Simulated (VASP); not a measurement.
## BN: relaxation of cell and atoms with PBE+D3(BJ)

The system is BN.

```
B N
1.0
     2.42729    0.00000    0.00000
    -1.21364    2.10209    0.00000
     0.00000    0.00000    4.75834
B N
2 2
Direct
  0.33333 0.66667 0.25000
  0.66667 0.33333 0.75000
  0.33333 0.66667 0.75000
  0.66667 0.33333 0.25000
```

```
Program             : VASP 6.6.1
Task                : relaxation of cell and atoms
Functional          : PBE
Dispersion          : D3(BJ)
Potentials or basis : VASP PAW PBE potentials, recommended
Cutoff              : 250 eV
k mesh              : 15 × 15 × 6
Occupations         : gaussian, width 0.02 eV
Spin                : no spin polarisation
Potential folders   : B B, N N
```

```yaml
Relaxed_volume: 6.07 Å³/atom
Relaxed_cell: a = 2.447 Å, b = 2.447 Å, c = 4.684 Å, α = 90.00°, β = 90.00°, γ = 120.00°
Space_group_after_relaxing: P6_3/mmc (No. 194)
Energy_gained_by_relaxing: 6.8 meV/atom
Ionic_steps: 3
Pressure_after_relaxing: -24.7 GPa
Band_gap_on_the_k_mesh: 3.62 eV, indirect (least direct gap 4.51 eV)
Dispersion_energy_per_atom: -0.211 eV
```

Step by step:
```
step  energy change (eV)  largest force (eV/Å)  pressure (GPa)  volume (Å³)
   1              0.0000                0.0000          -17.81        24.28
   2             -0.0115                0.0000          -29.78        24.28
   3             -0.0271                0.0000          -24.71        24.28
```

Final structure:
```
B N
1.0
     2.44652    0.00000    0.00000
    -1.22326    2.11875    0.00000
     0.00000    0.00000    4.68383
B N
2 2
Direct
  0.33333 0.66667 0.25000
  0.66667 0.33333 0.75000
  0.33333 0.66667 0.75000
  0.66667 0.33333 0.25000
```

Levels at points of the mesh, in eV from the valence-band top:
| k point | band 5 | band 6 | band 7 | band 8 | band 9 | band 10 | band 11 | band 12 |
| --- | --- | --- | --- | --- | --- | --- | --- | --- |
| (0.00, 0.00, 0.00) | -2.25 | -1.84 | -1.84 | -1.49 | 8.85 | 10.67 | 10.67 | 11.88 |
| (0.00, 0.00, 0.50) | -1.88 | -1.88 | -1.88 | -1.88 | 11.25 | 11.25 | 11.25 | 11.25 |

Run time: 22 s on 1 thread of Intel(R) Xeon(R) Platinum 8488C (Sapphire Rapids), with other jobs on the host, peak memory 0.13 GiB.

Caveat: an odd mesh through Γ misses points on the zone boundary, where band edges often lie.

Checking the settings:

There is a fault in the input of the VASP run above. ENCUT = 250 eV lies below the default cutoff (ENMAX) of the N potential. An incomplete basis shows most in the stress, where it acts as a false pressure (Pulay stress), and so also in a relaxed cell. The usual choice for stresses is about 1.3 times the largest ENMAX.

The run was repeated with this line in the INCAR, and nothing else changed:

```
ENCUT = 520
```

|  | first run | second run |
| --- | --- | --- |
| volume per atom, which ISIF = 4 holds fixed (Å³) | 6.07 | 6.07 |
| relaxed length of the first cell vector (Å) | 2.447 | 2.443 |
| relaxed length of the third cell vector (Å) | 4.684 | 4.696 |
| gap on the k mesh (eV) | 3.62 | 3.70 |

With the change the gap rises by 0.08 eV. As far as this setting goes, the second run's values are the better ones. The other settings and the input cell are as before, and weren't tested.

Both runs used VASP 6.6.1, the later one in a build with local bug fixes that don't change this comparison. The second took 20 s on one core of an Intel Xeon 6975P-C, on a shared host.

Command line:

```sh
cat potpaw_PBE.64/B/POTCAR potpaw_PBE.64/N/POTCAR > POTCAR
mpirun -np 1 vasp_std > vasp.out
```
